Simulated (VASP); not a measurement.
Sb:

```
Sb
1.0
     3.49085    0.00000    0.00000
    -1.74542    3.02316    0.00000
     0.00000    0.00000   17.03283
Sb
6
Direct
  0.66667 0.33333 0.66679
  0.66667 0.33333 0.33321
  0.66667 0.33333 0.00000
  0.00000 0.00000 0.82907
  0.00000 0.00000 0.50000
  0.00000 0.00000 0.17093
```

| Property | Result |
| --- | --- |
| Program | VASP 6.6.1 |
| Task | relaxation of cell and atoms |
| Functional | PBE |
| Potentials or basis | VASP PAW PBE potentials, release 64 (Sb) |
| Cutoff | 500 eV |
| k mesh | 6 × 6 × 1 |
| Occupations | gaussian, width 0.1 eV |
| Spin | no spin polarisation |

At the start: pressure -4.7 GPa; volume 29.96 Å³/atom.

Task: How do energy, volume and symmetry change on relaxing?

Result: Over 12 steps the energy falls by 55.3 meV/atom and the volume is 27.26 Å³/atom (-9.0 %); space group P-6m2 (No. 187, to 0.1 Å) before, P6_3/mmc (No. 194, to 0.1 Å).

The path:
```csv
step,energy change (eV),largest force (eV/Å),pressure (GPa),volume (Å³)
1,0.0000,0.1632,-4.75,179.75
2,-0.2691,0.2219,2.63,157.57
3,-0.3178,0.2113,0.17,163.14
4,-0.3176,0.2110,0.05,163.47
5,-0.3228,0.1634,-0.07,163.83
6,-0.3236,0.1383,-0.14,164.04
7,-0.3279,0.0973,-0.04,163.69
8,-0.3307,0.0405,0.11,163.21
9,-0.3307,0.0401,0.14,163.12
10,-0.3312,0.0418,-0.11,163.78
11,-0.3312,0.0407,-0.07,163.67
12,-0.3315,0.0354,-0.01,163.54
```

Final structure:
```
CELL_PARAMETERS angstrom
3.34824 0.00000 0.00000
-1.67412 2.89966 0.00000
0.00000 0.00000 16.84500
ATOMIC_POSITIONS crystal
Sb 0.66667 0.33333 0.66585
Sb 0.66667 0.33333 0.33415
Sb 0.66667 0.33333 0.00000
Sb 0.00000 0.00000 0.83299
Sb 0.00000 0.00000 0.50000
Sb 0.00000 0.00000 0.16701
```

Caveat: the k points lie up to 0.37 Å⁻¹ apart in the final cell; the highest band isn't always empty, so the run may have too few bands.

The PBE cell relaxation behind this (6 atoms in its input) took 11 min of wall time on 4 MPI ranks of Intel Xeon Platinum 8375C (Ice Lake). Launch command: `mpirun -np 4 vasp_std > vasp.out`. The host was shared, so the time is rough.

Follow-up:

There is a warning in the output of the VASP run above:

```
Your highest band is occupied at some k-points! Unless you are
performing a calculation for an insulator or semiconductor, without
unoccupied bands, you have included TOO FEW BANDS!! Please increase
the parameter NBANDS in file INCAR to ensure that the highest band
is unoccupied at all k-points. It is always recommended to include
a few unoccupied bands to accelerate the convergence of
molecular-dynamics runs (even for insulators or semiconductors), [...]
```

With 19 bands the highest one wasn't always empty. A run without an empty band can't tell whether further states should be occupied, and if they should, its results are off.

The run was repeated with this line in the INCAR, all else as before:

```
NBANDS = 27
```

The warning no longer appears.

|  | first run | second run |
| --- | --- | --- |
| energy per atom, σ → 0 (eV) | -3.8800 | -3.8934 |
| relaxed length of the first cell vector (Å) | 3.348 | 3.353 |

With the change the energy per atom falls by 0.0134 eV. As far as this setting goes, the second run's values are the better ones. But the second run ends far from its input cell, whose plane waves it kept, so it should be relaxed again from there. The other settings and the input cell are as before, and weren't tested.

Both runs used VASP 6.6.1, the later one in a build with local bug fixes that don't change this comparison. The second took 6.3 min on one core of an Intel Xeon 6975P-C, on a shared host.
